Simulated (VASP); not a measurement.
Write the native input for VASP 6.6.1 that does the following.

* Task: G0W0 quasiparticle levels
* Functional: PBE
* Potentials or basis: VASP PAW PBE potentials, release 64 (W_sv_GW, S_GW)
* Cutoff: 500 eV
* k mesh: 4 × 4 × 1
* Occupations: gaussian, width 0.01 eV
* Spin: no spin polarisation
* GW scheme: G0W0
* GW iterations: 1
* Cutoff of the response function: 120
* Frequency points: 50
* Empty bands: 326
* Further INCAR settings: ALGO = EVGW0; EDIFF = 1e-08; NBANDS = 352

WS2 (Tungstenite):

```
W S
1.0
     3.18000    0.00000    0.00000
    -1.59000    2.75396    0.00000
     0.00000    0.00000   12.50000
W S
2 4
Direct
  0.66667 0.33333 0.75000
  0.33333 0.66667 0.25000
  0.66667 0.33333 0.37500
  0.33333 0.66667 0.87500
  0.66667 0.33333 0.12500
  0.33333 0.66667 0.62500
```

One way to write it, as run:

POSCAR

```
WS2
1.0
    3.1800000000      0.0000000000      0.0000000000
   -1.5900000000      2.7539607840      0.0000000000
    0.0000000000      0.0000000000     12.5000000000
W S
2 4
Direct
    0.6666666667      0.3333333333      0.7500000000
    0.3333333333      0.6666666667      0.2500000000
    0.6666666667      0.3333333333      0.3750000000
    0.3333333333      0.6666666667      0.8750000000
    0.6666666667      0.3333333333      0.1250000000
    0.3333333333      0.6666666667      0.6250000000
```

INCAR.step1

```
PREC = Accurate
ENCUT = 500
EDIFF = 1E-8
ISMEAR = 0
SIGMA = 0.01
LREAL = False
LASPH = True
NELM = 80
ALGO = Normal
LWAVE = True
LCHARG = False
GGA = PE
KPAR = 4
```

INCAR.step2

```
PREC = Accurate
ENCUT = 500
EDIFF = 1E-8
ISMEAR = 0
SIGMA = 0.01
LREAL = False
LASPH = True
NELM = 1
ALGO = Exact
LWAVE = True
LCHARG = False
GGA = PE
NBANDS = 352
LOPTICS = True
ISTART = 1
KPAR = 4
```

INCAR.step3

```
PREC = Accurate
ENCUT = 500
EDIFF = 1E-8
ISMEAR = 0
SIGMA = 0.01
LREAL = False
LASPH = True
ALGO = EVGW0
LWAVE = False
LCHARG = False
GGA = PE
NELMGW = 1
NBANDS = 352
ENCUTGW = 120
NOMEGA = 50
PRECFOCK = Fast
ISTART = 1
NBANDSGW = 34
KPAR = 4
```

KPOINTS

```
Automatic mesh
0
Gamma
  4 4 1
```

Potentials or basis: VASP PAW PBE potentials, release 64 (W_sv_GW, S_GW).

Command:

```bash
$ cat potpaw_PBE.64/W_sv_GW/POTCAR potpaw_PBE.64/S_GW/POTCAR > POTCAR
$ cp INCAR.step1 INCAR
$ mpirun -np 4 vasp_std > vasp.out
$ cp INCAR.step2 INCAR
$ mpirun -np 4 vasp_std > vasp.out
$ cp INCAR.step3 INCAR
$ mpirun -np 4 vasp_std > vasp.out
```

It gave:

| Quantity | Value |
| --- | --- |
| Band gap on the k mesh, mean-field level | 1.38 eV, indirect (least direct gap 2.24 eV) |
| Quasiparticle gap | 1.99 eV |
| Least direct quasiparticle gap | 3.02 eV |

Caveat: the k mesh is coarse (spacing up to 0.57 Å⁻¹), so the values aren't converged; screening cutoff and mesh are small and nothing is extrapolated, so the quasiparticle values aren't converged; spin-orbit coupling is left out, which moves the levels of the heavy elements; an odd mesh through Γ misses points on the zone boundary, where band edges often lie.

It took 100 s on 4 MPI ranks on Intel(R) Xeon(R) 6975P-C (Granite Rapids), on a shared host, peak memory 1.2 GiB a rank.

Checking the settings:

The output of the VASP run above holds a warning:

```
Automatic setting of frequency mesh for GW failed. Frequency mesh
properly not suitable for determining QP energies. Consider
increasing number of kpoints.
```

The frequency grid, with NOMEGA = 50 and OMEGAMAX left to VASP, is too coarse for a Kohn–Sham gap of 1.38 eV. By default VASP stretches the grid to reach the deepest valence level, and W_sv_GW holds deep semicore states, so few points are left for the transitions near the gap. The warning speaks of k-points, but it appears when OMEGAMAX/NOMEGA is more than about half the Kohn–Sham gap, and a denser frequency grid ends it on the same k mesh.

So the calculation was run again with these lines in the INCAR, all else as before:

```
NOMEGA = 96
OMEGAMAX = 30
```

The warning no longer appears. A third run, with NOMEGA = 192, tests whether that is enough.

|  | first run | second run | third run |
| --- | --- | --- | --- |
| quasiparticle gap (eV) | 1.99 | 1.85 | 1.84 |
| least direct quasiparticle gap (eV) | 3.02 | 2.87 | 2.86 |

The coarse grid made the gap 0.14 eV wider than the second run's. Refining further moves it by only 0.01 eV, so about 1.84 eV is the value to keep from these settings. The k mesh, the bands and the response cutoff are unchanged, so this says nothing about their convergence.

All runs used VASP 6.6.1, the later ones in a build with local bug fixes that don't change this comparison. The second took 9.0 min on one core of an Intel Xeon Platinum 8259CL, on a shared host.
